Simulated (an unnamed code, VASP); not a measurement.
# SiTe2 in two plane-wave programs, part 2 of 2

One calculation is typed for both programs; each brings its own data sets. How far apart do they land? The cell is taken from a series of runs on this material, whose earlier steps may have relaxed, scaled, displaced or heated it; both programs get it as it stands.

VASP 6.6.1 and the unnamed code.

So far: Starting point; VASP: zone-centre phonons, PBE.

## Step 3: unnamed code: zone-centre phonons, PBE

Level of this step: the unnamed code beside VASP: Kohn-Sham DFT, plane waves, PBE (unnamed code).

The unnamed code runs on its PAW soft_1 files.

The same cell, functional, mesh and smearing now go to the unnamed code, which takes its cutoff from its data sets.

input.yaml reads:

```yaml
crystal:
  lattice:
    - [3.57804124, 0.0, 0.0]
    - [-1.78902062, 3.1606481018, 0.0]
    - [0.0, 0.0, 31.0]
  atoms:
    - { symbol: Si, position: [0.3363234268, 0.6726468536, 0.3225806452] }
    - { symbol: Te, position: [0.6651716199, 0.3303432398, 0.3836547597] }
    - { symbol: Te, position: [0.6651716199, 0.3303432398, 0.2615065307] }
  periodic: [true, true, false]
kpoints:
  mp_grid: { grid: [15, 15, 1] }
hamiltonian:
  xc: pbe
  pseudopotentials: { kind: paw, paw: { folder: soft_1 } }
scf:
  occupations: { method: methfessel_paxton, width: 0.2 }
output:
  eigenvalues: true
phonons:
  method: dfpt
```

Started as:

```sh
$ dft run input.yaml --threads 4 --pin off --max-ram 16384MiB --backend cpu --events-out ev --progress --plain --runs-dir out
```

Numbers of over 12 decimals in the logs are rounded to 6 here.

The log of the run:

```text
Warning: crystal.symmetry: narrowed to the stabiliser of the run's FFT grids — unitary ops 4 → 2. A phonons.method: dfpt run fills in the rows of the dynamical matrix that it does not solve by its symmetry operations, which is exact only for operations that map its FFT grids onto themselves: filled in by any other, the frequencies could depend on the order in which like atoms are typed, or, by more than the grids' own error, on where the crystal sits among the grids' points. Excluded: 2 operations. The run can therefore solve more perturbations, solve them on more k-points, or both, and cost more. [rest of the remark cut]
Engine: dft, aarch64-unknown-linux-gnu
Pseudopotentials: kind: paw
Pseudopotential: Si, paw, valence charge 4, recommended cutoff 420 eV (normal), soft_1/Si.paw
Pseudopotential: Te, paw, valence charge 16, recommended cutoff 420 eV (normal), soft_1/Te.paw
Functional definition: PBE
  parameter kappa = 0.804
  parameter beta = 0.066725
  exchange = pbe_x(kappa = kappa, mu = beta*pi^2/3)
  correlation = pbe_c(beta = beta)
Crystal: 3 atoms, lattice volume = 350.577 Å³
Basis set: ecut = 420 eV, 6725 PW (Γ), exchange–correlation on 60×60×432 points (8 copies of the dense FFT grid, shifted against one another)
Bands: 22, of which v1, the nominal top of the filled ones, is band 18 counted from 1 (17 counted from 0)
Symmetry: 4 space group operations
k-points: 64 of 225 (irreducible under 2 space group operations, time reversal used)
Non-local potential: Si, projectors of the file, l = 0: 2, l = 1: 2, l = 2: 1
Non-local potential: Te, projectors of the file, l = 0: 2, l = 1: 2, l = 2: 2, l = 3: 1
PAW form: soft (Blöchl's): semilocal exchange-correlation on the pseudo side does not see the compensation charge
PAW one-centre angular grid: Si, 110 points (default); XC on 64 Gauss nodes
PAW one-centre angular grid: Te, 590 points (default); XC on 64 Gauss nodes
Initial density: superposition of atomic densities (neutral atoms: chi_scale 0, normalization atom)
Initial wavefunctions: pseudopotential atomic-orbital guess
Functional: x = pbe(κ = 0.804, μ = 0.219515), c = pbe(β = 0.066725)
iter 1 solved again at ethr=1.46e-3 eV; its pass at ethr=3.10e-3 eV (dr2=5.26e-1 eV) is discarded
SCF iter   1: F=—  HF=-14595.116331 eV  |F-HF|=—  |Δ(HF+E_count)|=         —  Δρ=8.34e-3  dr2=5.45e-1  ethr=1.46e-3  ⟨swp⟩=1.5  Hψ=13089  notcnv=0
preconditioner: auto → LDOS  [metal: Δε(μ)=0.056 eV  Ē_g=7.899 eV  σ=0.200 eV  W_gap=0.23  n_scr=18 (ndim 8)  ℏωp=7.9 eV  f_vac=0.732  D(μ)=1.57/eV (n_scr^D=8)  β→1.0]
SCF iter   2: F=—  HF=-14595.055932 eV  |F-HF|=—  |Δ(HF+E_count)|=   6.04e-2  S|Δr|=    0.00e0  Δρ=3.09e-3  dr2=1.70e-1  ethr=1.46e-3  ⟨swp⟩=4.0  Hψ=3252  notcnv=0  defer=3
SCF iter   3: F=—  HF=-14595.032329 eV  |F-HF|=—  |Δ(HF+E_count)|=   2.36e-2  S|Δr|=    0.00e0  Δρ=1.23e-3  dr2=1.50e-2  ethr=4.71e-4  ⟨swp⟩=3.5  Hψ=3420  notcnv=0  defer=7
SCF iter   4: F=—  HF=-14595.029531 eV  |F-HF|=—  |Δ(HF+E_count)|=   2.80e-3  S|Δr|=    0.00e0  Δρ=1.73e-4  dr2=2.57e-4  ethr=4.17e-5  ⟨swp⟩=3.8  Hψ=3069  notcnv=0  defer=7
SCF iter   5: F=—  HF=-14595.029567 eV  |F-HF|=—  |Δ(HF+E_count)|=   3.52e-5  S|Δr|=    0.00e0  Δρ=3.86e-5  dr2=7.19e-6  ethr=7.13e-7  ⟨swp⟩=3.5  Hψ=2912  notcnv=0  defer=7
SCF iter   6: F=—  HF=-14595.029572 eV  |F-HF|=—  |Δ(HF+E_count)|=   5.12e-6  S|Δr|=    0.00e0  Δρ=5.92e-6  dr2=1.48e-7  ethr=2.00e-8  ⟨swp⟩=3.9  Hψ=3424  notcnv=0  defer=7
SCF iter   7: F=—  HF=-14595.029568 eV  |F-HF|=—  |Δ(HF+E_count)|=   3.93e-6  S|Δr|=    0.00e0  Δρ=1.34e-6  dr2=5.78e-9  ethr=4.12e-10  ⟨swp⟩=3.2  Hψ=3043  notcnv=0  defer=7
SCF iter   8: F=—  HF=-14595.029568 eV  |F-HF|=—  |Δ(HF+E_count)|=   2.41e-8  S|Δr|=    0.00e0  Δρ=2.97e-7  dr2=2.24e-10  ethr=1.60e-11  ⟨swp⟩=3.1  Hψ=3102  notcnv=0  defer=7
SCF iter   9: F=—  HF=-14595.029568 eV  |F-HF|=—  |Δ(HF+E_count)|=   2.07e-9  S|Δr|=    0.00e0  Δρ=7.34e-8  dr2=1.97e-11  ethr=1.00e-12  ⟨swp⟩=3.3  Hψ=3078  notcnv=0  defer=7
SCF iter  10: F=-14595.029568 eV  HF=-14595.029568 eV  |F-HF|=7.64e-11  |Δ(HF+E_count)|=  5.71e-10  S|Δr|=    0.00e0  Δρ=2.24e-8  dr2=1.84e-12  ethr=1.00e-12  ⟨swp⟩=15.5  Hψ=11559  notcnv=0
SCF 1 converged in 10 iterations: F = -14595.029568 eV  dr2 = 1.84e-12
  greatest PAW one-centre occupation: 0.998 electrons in one spin orbital (limit 2), on the Te atom at site 2 (counted from 0), in its partial waves of l = 2
DFPT response loops at Γ: preconditioner auto → none (partly filled bands, converged f_vac=0.736); β = 0.50; Broyden in place of MSR1
SCF converged after 10 iterations
Stability not checked: this state was not tested for a lower state beside it, because cold or Methfessel-Paxton smearing, or corrected tetrahedra, fill the levels in a way that the test cannot read (fill_not_monotonic; see scf.lower_state_search)
Free energy (F): -14595.029568 eV
Harris-Foulkes:  -14595.029568 eV  (|F-HF|=7.64e-11)
Internal energy: -14595.032778 eV  (E = F + TS)
E sigma→0 (E₀):  -14595.030370 eV
Entropy (-TS):   0.003210 eV (1.070 meV/atom)
Fermi energy:    -4.943825 eV
--- Per-component energies (eV) ---
  E_band       = -992.454124
  E_kinetic    = 382.213253
  E_local      = -61512.687784  (includes V_loc(G=0)·N_el)
  E_nonlocal   = 152.310004
  E_hartree    = 30512.467506
  E_xc         = -300.593948
  E_vxc        = -250.380120  (∫ρ·V_xc dr)
  E_paw        = -9850.962582  (= ΣΔE_a)
  E_vpaw       = -788.844768  (= ΣTr[D̂ρ^β])
  E_aug_tail   = 0.000217  (compensation charges beyond the density's cutoff)
  E_ewald      = 26022.220556
  E_smearing   = 0.003210  (= −TS)
  E_closure    = 0.000000  (closes the sum)
  Σ components = -14595.029568   (vs F -14595.029568, Δ=0.00e0)
--- Band table (eV; the first three rows and the last of 64) ---
  k-point 0: bands = [... 14 lower, -4.6375, -4.3746, -3.7266, -3.4311, -3.2360, -1.5030 (-1.5030°), -1.4378, -0.8920]
  k-point 1: bands = [... 14 lower, -5.3609, -4.5298, -3.9369, -3.3783, -3.3356, -1.6541 (-1.6541°), -1.2906, -0.7349]
  k-point 2: bands = [... 14 lower, -6.5298, -4.9920, -4.8942, -3.5945, -3.2088, -1.9894, -0.9830, -0.4846]
  k-point 63: bands = [... 14 lower, -8.7998, -8.3559, -6.6856, -5.7693, -4.8004, -2.6792, -0.8735, -0.7635]
  ° read free of the cell's end (the report's vacuum.weakly_bound_levels)
--- Phonons (Γ-DFPT): 9 representative perturbations + reference, on 64 of 225 k-points (Σ response iterations 33) ---
  ASR residual: 3.138e-5 → 0.000e0 eV/Å²; symmetrization residual: 1.064e-5 eV/Å²
  The last average, over the group as it would stand without the narrowing to the FFT grids, took up to 5.209e-6 eV/Å² of the zone centre's force constants
  ASR residual per site (eV/Å²): 3.14e-5 1.71e-5 1.46e-5
  Γ frequencies (cm⁻¹): 0.00 0.00 0.00 46.15 49.04 117.89 140.73 153.27 154.42
  non-analytic LO–TO correction: not included (Born effective charges unavailable; polar crystals: no LO–TO splitting at Γ)
```

Elapsed: 1.9 min, on 4 threads of Arm Neoverse V2, shared host; peak memory 1.9 GiB.

## Step 4: Side by side

Known differences besides the potentials themselves: the unnamed code cuts the interaction across the vacuum, VASP repeats the sheet with a dipole correction (LDIPOL); the data sets hold 36 valence electrons in the unnamed code (on its PAW soft_1 files) and 16 in VASP; the cutoff is 420 eV in the unnamed code and 500 eV in VASP. Total energies have different zeros and are not compared.

Compared:

```
                              quantity  unnamed   VASP  difference
frequency 1 of the sorted lists (cm⁻¹)     0.0  -170.3      +170.3
```

That frequency is where the two lists differ most. Here are all the zone-centre modes by rising frequency (cm⁻¹; imaginary ones negative). Three are rigid translations and should lie at zero:

```
program                                                     modes
 unnamed    0.0, 0.0, 0.0, 46.1, 49.0, 117.9, 140.7, 153.3, 154.4
   VASP  -170.3, 0.0, 0.0, 46.1, 49.2, 118.3, 152.8, 154.7, 155.7
```

Not compared: the zone-centre modes one by one (VASP has an acoustic mode far from zero). Where the cell holds vacuum, a pressure given here is an average over it and none of the material.

## Step 5: What came out

```
difference in frequency 1 of the sorted lists (zone-centre phonons, PBE) : 170 cm⁻¹
```

In words: The difference in frequency 1 of the sorted lists is 170 cm⁻¹ (zone-centre phonons, PBE). The data sets hold unlike numbers of valence electrons (36 in the unnamed code and 16 in VASP), so part of the differences may come from the potentials. What causes the difference of the zone-centre phonons, PBE pair stays open here. Such differences can come from data sets, numerical settings and the points named under the comparisons, not from the functional's error against experiment.

## Going back: the dipole correction in a response run

The run discussed here is shown in an earlier part, not in this one.

The input of VASP's phonon run of SiTe2 at PBE combines linear response (IBRION = 8) with the dipole correction (LDIPOL). VASP doesn't warn of that, but in this version the combination can spoil the modes that move atoms along the normal. The modes show it: a free slab can be moved in any direction at no cost, so three of them must be zero, yet only two lie within 10 cm⁻¹ of zero.

The rerun leaves the dipole correction out. Changes to INCAR:

```diff
-LDIPOL = .TRUE.
-IDIPOL = 3
-DIPOL = 0.5 0.5 0.323
-LVHAR = .TRUE.
-KPAR = 2
+KPAR = 8
```

KPAR shares the k points among the ranks. The runs of the test:

| run | LDIPOL |
| --- | --- |
| first run | on |
| rerun | off |
| finite displacements | on |

The modes in cm⁻¹, with imaginary ones negative and each column sorted, so that a row need not be the same vibration throughout:

| no. | first run | rerun | finite displacements | unnamed code, unchanged |
| --- | --- | --- | --- | --- |
| 1 | -170.3 | 0.0 | 0.0 | 0.0 |
| 2 | 0.0 | 0.0 | 0.0 | 0.0 |
| 3 | 0.0 | 0.0 | 0.0 | 0.0 |
| 4 | 46.1 | 46.1 | 46.5 | 46.1 |
| 5 | 49.2 | 49.1 | 49.4 | 49.0 |
| 6 | 118.3 | 118.3 | 118.3 | 117.9 |
| 7 | 152.8 | 143.3 | 143.2 | 140.7 |
| 8 | 154.7 | 154.7 | 154.7 | 153.3 |
| 9 | 155.7 | 155.7 | 155.6 | 154.4 |

Finite displacements (IBRION = 6) are an independent check, and do work with the dipole correction. Row by row, the rerun and that check differ by at most 0.4 cm⁻¹. The first run was on 2 MPI ranks of Intel Xeon 6975P-C (Granite Rapids), shared host. The new runs used another build of VASP 6.6.1, on 8 MPI ranks of AMD EPYC (Zen 3) in a virtual machine, shared host.

Row by row, the first run and the rerun differ most at no. 1 (-170.3 against 0.0 cm⁻¹) and no. 7 (152.8 against 143.3 cm⁻¹). Row by row, the rerun and the unnamed code differ by at most 2.6 cm⁻¹. These values supersede the first ones. Other numbers and conclusions above still rest on the first settings, and may be off too.

[Lines on the potential files, build, host, timing and source positions are cut from VASP's logs without a mark.]

[Logs are printed without paths, hosts, clocks, repeated set-up lines and the standing remarks that a program may print on its own settings, such as how far it seeks lower states.]

[Hosts, paths, dates, database ids (printed as entryN), source tags and the programs' standing remarks are cut or masked in the printed files.]

[VASP runs that did not converge can be left out without a line of their own.]
